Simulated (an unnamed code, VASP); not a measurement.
# Cross-check of SiTe2 between VASP and the unnamed code, part 2 of 2

Wanted: the spread between two codes on one cell, functional and k mesh. The cell is taken from a series of runs on this material, whose earlier steps may have relaxed, scaled, displaced or heated it; both programs get it as it stands.

VASP 6.6.1 and the unnamed code.

So far: Set-up; VASP: zone-centre phonons, PBE.

### 3. The unnamed code: zone-centre phonons, PBE

Level of this step: the unnamed code beside VASP: Kohn-Sham DFT, plane waves, PBE (unnamed code).

The unnamed code runs on its PAW soft_1 files.

The same cell, functional, mesh and smearing now go to the unnamed code, which takes its cutoff from its data sets.

File input.yaml:

```yaml
crystal:
  lattice:
    - [3.756943302, 0.0, 0.0]
    - [-1.878471651, 3.2536083401, 0.0]
    - [0.0, 0.0, 31.0]
  atoms:
    - { symbol: Si, position: [0.3333333333, 0.6666666667, 0.3225806452] }
    - { symbol: Te, position: [0.6666666667, 0.3333333333, 0.3815189933] }
    - { symbol: Te, position: [0.6666666667, 0.3333333333, 0.2636422971] }
  periodic: [true, true, false]
kpoints:
  mp_grid: { grid: [15, 15, 1] }
hamiltonian:
  xc: pbe
  pseudopotentials: { kind: paw, paw: { folder: soft_1 } }
scf:
  occupations: { method: methfessel_paxton, width: 0.2 }
output:
  eigenvalues: true
phonons:
  method: dfpt
```

Started as:

```console
$ dft run input.yaml --threads 4 --pin off --max-ram 16384MiB --backend cpu --events-out ev --progress --plain --runs-dir out
```

Numbers of over 12 decimals in the logs are rounded to 6 here.

What it wrote:

```text
Warning: crystal.symmetry: narrowed to the stabiliser of the run's FFT grids — unitary ops 12 → 6. A phonons.method: dfpt run fills in the rows of the dynamical matrix that it does not solve by its symmetry operations, which is exact only for operations that map its FFT grids onto themselves: filled in by any other, the frequencies could depend on the order in which like atoms are typed, or, by more than the grids' own error, on where the crystal sits among the grids' points. Excluded: 6 operations. The run can therefore solve more perturbations, solve them on more k-points, or both, and cost more. [rest of the remark cut]
Engine: dft, aarch64-unknown-linux-gnu
Pseudopotentials: kind: paw
Pseudopotential: Si, paw, valence charge 4, recommended cutoff 420 eV (normal), soft_1/Si.paw
Pseudopotential: Te, paw, valence charge 16, recommended cutoff 420 eV (normal), soft_1/Te.paw
Functional definition: PBE
  parameter kappa = 0.804
  parameter beta = 0.066725
  exchange = pbe_x(kappa = kappa, mu = beta*pi^2/3)
  correlation = pbe_c(beta = beta)
Crystal: 3 atoms, lattice volume = 378.932 Å³
Basis set: ecut = 420 eV, 7423 PW (Γ), exchange–correlation on 54×54×432 points (8 copies of the dense FFT grid, shifted against one another)
Bands: 22, of which v1, the nominal top of the filled ones, is band 18 counted from 1 (17 counted from 0)
Symmetry: 12 space group operations
k-points: 64 of 225 (irreducible under 2 space group operations, time reversal used)
Non-local potential: Si, projectors of the file, l = 0: 2, l = 1: 2, l = 2: 1
Non-local potential: Te, projectors of the file, l = 0: 2, l = 1: 2, l = 2: 2, l = 3: 1
PAW form: soft (Blöchl's): semilocal exchange-correlation on the pseudo side does not see the compensation charge
PAW one-centre angular grid: Si, 110 points (default); XC on 64 Gauss nodes
PAW one-centre angular grid: Te, 590 points (default); XC on 64 Gauss nodes
Initial density: superposition of atomic densities (neutral atoms: chi_scale 0, normalization atom)
Initial wavefunctions: pseudopotential atomic-orbital guess
Functional: x = pbe(κ = 0.804, μ = 0.219515), c = pbe(β = 0.066725)
iter 1 solved again at ethr=1.06e-3 eV; its pass at ethr=3.10e-3 eV (dr2=3.83e-1 eV) is discarded
SCF iter   1: F=—  HF=-14594.987204 eV  |F-HF|=—  |Δ(HF+E_count)|=         —  Δρ=8.54e-3  dr2=3.91e-1  ethr=1.06e-3  ⟨swp⟩=1.7  Hψ=13027  notcnv=0
preconditioner: auto → LDOS  [metal: Δε(μ)=0.008 eV  Ē_g=7.693 eV  σ=0.200 eV  W_gap=0.03  n_scr=18 (ndim 8)  ℏωp=7.6 eV  f_vac=0.738  D(μ)=3.14/eV (n_scr^D=12)  β→1.0]
SCF iter   2: F=—  HF=-14594.922146 eV  |F-HF|=—  |Δ(HF+E_count)|=   6.51e-2  S|Δr|=    0.00e0  Δρ=2.16e-3  dr2=1.86e-2  ethr=1.06e-3  ⟨swp⟩=3.0  Hψ=2618  notcnv=0
SCF iter   3: F=—  HF=-14594.926953 eV  |F-HF|=—  |Δ(HF+E_count)|=   4.81e-3  S|Δr|=    0.00e0  Δρ=9.62e-4  dr2=7.57e-3  ethr=5.17e-5  ⟨swp⟩=3.4  Hψ=3454  notcnv=0
SCF iter   4: F=—  HF=-14594.925579 eV  |F-HF|=—  |Δ(HF+E_count)|=   1.37e-3  S|Δr|=    0.00e0  Δρ=3.07e-4  dr2=1.03e-3  ethr=2.10e-5  ⟨swp⟩=3.2  Hψ=2824  notcnv=0
SCF iter   5: F=—  HF=-14594.925425 eV  |F-HF|=—  |Δ(HF+E_count)|=   1.54e-4  S|Δr|=    0.00e0  Δρ=8.57e-5  dr2=1.12e-4  ethr=2.85e-6  ⟨swp⟩=2.5  Hψ=2208  notcnv=0
SCF iter   6: F=—  HF=-14594.925415 eV  |F-HF|=—  |Δ(HF+E_count)|=   9.68e-6  S|Δr|=    0.00e0  Δρ=1.63e-5  dr2=4.07e-6  ethr=3.10e-7  ⟨swp⟩=3.8  Hψ=3188  notcnv=0
SCF iter   7: F=—  HF=-14594.925413 eV  |F-HF|=—  |Δ(HF+E_count)|=   2.48e-6  S|Δr|=    0.00e0  Δρ=5.29e-6  dr2=2.16e-7  ethr=1.13e-8  ⟨swp⟩=3.8  Hψ=3270  notcnv=0
SCF iter   8: F=—  HF=-14594.925459 eV  |F-HF|=—  |Δ(HF+E_count)|=   4.67e-5  S|Δr|=    0.00e0  Δρ=1.54e-6  dr2=8.75e-9  ethr=6.00e-10  ⟨swp⟩=3.8  Hψ=3331  notcnv=0
SCF iter   9: F=—  HF=-14594.925459 eV  |F-HF|=—  |Δ(HF+E_count)|=   2.02e-8  S|Δr|=    0.00e0  Δρ=4.76e-7  dr2=8.32e-10  ethr=2.43e-11  ⟨swp⟩=3.4  Hψ=3254  notcnv=0
SCF iter  10: F=—  HF=-14594.925459 eV  |F-HF|=—  |Δ(HF+E_count)|=   3.36e-9  S|Δr|=    0.00e0  Δρ=8.21e-8  dr2=5.80e-11  ethr=2.31e-12  ⟨swp⟩=3.2  Hψ=3102  notcnv=0
SCF iter  11: F=-14594.925459 eV  HF=-14594.925459 eV  |F-HF|=8.37e-11  |Δ(HF+E_count)|=  8.71e-10  S|Δr|=    0.00e0  Δρ=1.77e-8  dr2=2.64e-12  ethr=1.00e-12  ⟨swp⟩=15.5  Hψ=10865  notcnv=0
SCF 1 converged in 11 iterations: F = -14594.925459 eV  dr2 = 2.64e-12
  greatest PAW one-centre occupation: 0.998 electrons in one spin orbital (limit 2), on the Te atom at site 2 (counted from 0), in its partial waves of l = 2
DFPT response loops at Γ: preconditioner auto → none (partly filled bands, converged f_vac=0.740); β = 0.50; Broyden in place of MSR1
SCF converged after 11 iterations
Stability not checked: this state was not tested for a lower state beside it, because cold or Methfessel-Paxton smearing, or corrected tetrahedra, fill the levels in a way that the test cannot read (fill_not_monotonic; see scf.lower_state_search)
Free energy (F): -14594.925459 eV
Harris-Foulkes:  -14594.925459 eV  (|F-HF|=8.37e-11)
Internal energy: -14594.919078 eV  (E = F + TS)
E sigma→0 (E₀):  -14594.923864 eV
Entropy (-TS):   -0.006382 eV (-2.127 meV/atom)
Fermi energy:    -5.160976 eV
Step filling:    the computed levels leave a gap of 0.0000 eV = 0.0 smearing widths at the electron count; against every level under it full and every level over it empty, smearing changes F+E_penalty+E_count by -6.809 meV and its σ→0 estimate by -5.214 meV
--- Per-component energies (eV) ---
  E_band       = -995.350326
  E_kinetic    = 381.108447
  E_local      = -57900.035589  (includes V_loc(G=0)·N_el)
  E_nonlocal   = 152.064047
  E_hartree    = 28705.059265
  E_xc         = -299.637398
  E_vxc        = -249.127251  (∫ρ·V_xc dr)
  E_paw        = -9851.305744  (= ΣΔE_a)
  E_vpaw       = -789.478553  (= ΣTr[D̂ρ^β])
  E_aug_tail   = 0.000219  (compensation charges beyond the density's cutoff)
  E_ewald      = 24217.827676
  E_smearing   = -0.006382  (= −TS)
  E_closure    = -0.000000  (closes the sum)
  Σ components = -14594.925459   (vs F -14594.925459, Δ=0.00e0)
--- Band table (eV; the first three rows and the last of 64) ---
  k-point 0: bands = [... 14 lower, -5.2942, -5.2942, -4.1843, -3.9750, -3.9750, -2.1414, -2.1414, -1.2583]
  k-point 1: bands = [... 14 lower, -5.9485, -5.4257, -4.4122, -4.0591, -3.7842, -2.2421, -2.0003, -1.0372]
  k-point 2: bands = [... 14 lower, -6.9913, -5.7421, -5.3166, -4.2800, -3.6231, -2.3142, -1.6828, -0.7537]
  k-point 63: bands = [... 14 lower, -8.8233, -8.5076, -6.7457, -5.6605, -4.7899, -2.6877, -1.0220, -0.9788]
--- Phonons (Γ-DFPT): 6 representative perturbations + reference, on 64 of 225 k-points (Σ response iterations 23) ---
  ASR residual: 4.818e-5 → 0.000e0 eV/Å²; symmetrization residual: 1.237e-5 eV/Å²
  The last average, over the group as it would stand without the narrowing to the FFT grids, took up to 3.856e-6 eV/Å² of the zone centre's force constants
  ASR residual per site (eV/Å²): 4.82e-5 2.87e-5 2.29e-5
  Γ frequencies (cm⁻¹): -63.73 -63.73 0.00 0.00 0.00 115.73 144.31 159.45 159.45
  non-analytic LO–TO correction: not included (Born effective charges unavailable; polar crystals: no LO–TO splitting at Γ)
```

The job ended after 92 s (4 threads of Arm Neoverse V2, shared host; peak memory 2 GiB).

In the SCF lines HF is the Harris–Foulkes energy and dr2 the Hartree energy of the density residual, in eV; the loop may stop once dr2 is under the threshold and the program's other checks hold. Hψ counts applications of the Hamiltonian.

### 4. Comparison

Known differences besides the potentials themselves: the unnamed code cuts the interaction across the vacuum, VASP repeats the sheet with a dipole correction (LDIPOL); the data sets hold 36 valence electrons in the unnamed code (on its PAW soft_1 files) and 16 in VASP; the cutoff is 420 eV in the unnamed code and 500 eV in VASP. Total energies have different zeros and are not compared.

Both answers:

```csv
quantity,unnamed code,VASP,difference
frequency 1 of the sorted lists (cm⁻¹),-63.7,-160.7,+97.0
```

That frequency is where the two lists differ most. Here are all the zone-centre modes by rising frequency (cm⁻¹; imaginary ones negative). Three are rigid translations and should lie at zero:

```csv
program,modes
unnamed code,"-63.7, -63.7, 0.0, 0.0, 0.0, 115.7, 144.3, 159.4, 159.4"
VASP,"-160.7, -61.1, -61.1, 0.0, 0.0, 116.5, 151.4, 160.8, 160.8"
```

Not compared: the zone-centre modes one by one (VASP has an acoustic mode far from zero). Where the cell holds vacuum, a pressure given here is an average over it and none of the material.

### 5. Summary of results

| Quantity | Value |
| --- | --- |
| difference in frequency 1 of the sorted lists (zone-centre phonons, PBE) | 97 cm⁻¹ |

**Reading.** The difference in frequency 1 of the sorted lists is 97 cm⁻¹ (zone-centre phonons, PBE). The data sets hold unlike numbers of valence electrons (36 in the unnamed code and 16 in VASP), so part of the differences may come from the potentials. What causes the difference of the zone-centre phonons, PBE pair stays open here. 1 further pair of this series is not shown here. Such differences can come from data sets, numerical settings and the points named under the comparisons, not from the functional's error against experiment.

### Going back: the dipole correction in a response run

The run discussed here is shown in an earlier part, not in this one.

The input of VASP's phonon run of SiTe2 at PBE with ENCUT = 500 combines linear response (IBRION = 8) with the dipole correction (LDIPOL). VASP doesn't warn of that, but in this version the combination can spoil the modes that move atoms along the normal. The modes show it: a free slab can be moved in any direction at no cost, so three of them must be zero, yet only two lie within 10 cm⁻¹ of zero.

The rerun leaves the dipole correction out. Changes to INCAR:

```diff
-LDIPOL = .TRUE.
-IDIPOL = 3
-DIPOL = 0.5 0.5 0.323
-LVHAR = .TRUE.
-KPAR = 2
+KPAR = 8
```

KPAR shares the k points among the ranks. Before and after:

| run | LDIPOL |
| --- | --- |
| first run | on |
| rerun | off |
| finite displacements | on |

The modes in cm⁻¹, with imaginary ones negative and each column sorted, so that a row need not be the same vibration throughout:

| no. | first run | rerun | finite displacements | unnamed code, unchanged |
| --- | --- | --- | --- | --- |
| 1 | -160.7 | -61.1 | -63.8 | -63.7 |
| 2 | -61.1 | -61.1 | -63.8 | -63.7 |
| 3 | -61.1 | 0.0 | -0.1 | 0.0 |
| 4 | 0.0 | 0.0 | -0.1 | 0.0 |
| 5 | 0.0 | 0.0 | -0.1 | 0.0 |
| 6 | 116.5 | 116.5 | 116.4 | 115.7 |
| 7 | 151.4 | 146.8 | 147.3 | 144.3 |
| 8 | 160.8 | 160.8 | 160.7 | 159.4 |
| 9 | 160.8 | 160.8 | 160.7 | 159.4 |

Finite displacements (IBRION = 6) are an independent check, and do work with the dipole correction. Row by row, the rerun and that check differ by at most 2.8 cm⁻¹. Differences are taken before rounding. The first run was on 2 MPI ranks of Intel Xeon Platinum 8488C (Sapphire Rapids), shared host. The new runs used another build of VASP 6.6.1, on 8 MPI ranks of AMD EPYC (Zen 3) in a virtual machine, shared host.

Row by row, the first run and the rerun differ most at no. 1 (-160.7 against -61.1 cm⁻¹) and no. 3 (-61.1 against 0.0 cm⁻¹). Row by row, the rerun and the unnamed code differ by at most 2.7 cm⁻¹. These values supersede the first ones. Other numbers and conclusions above still rest on the first settings, and may be off too.

[Lines on the potential files, build, host, timing and source positions are cut from VASP's logs without a mark.]

[Logs are printed without paths, hosts, clocks, repeated set-up lines and the standing remarks that a program may print on its own settings, such as how far it seeks lower states.]

[Hosts, paths, dates, database ids (printed as entryN), source tags and the programs' standing remarks are cut or masked in the printed files.]

[VASP runs that did not converge can be left out without a line of their own.]
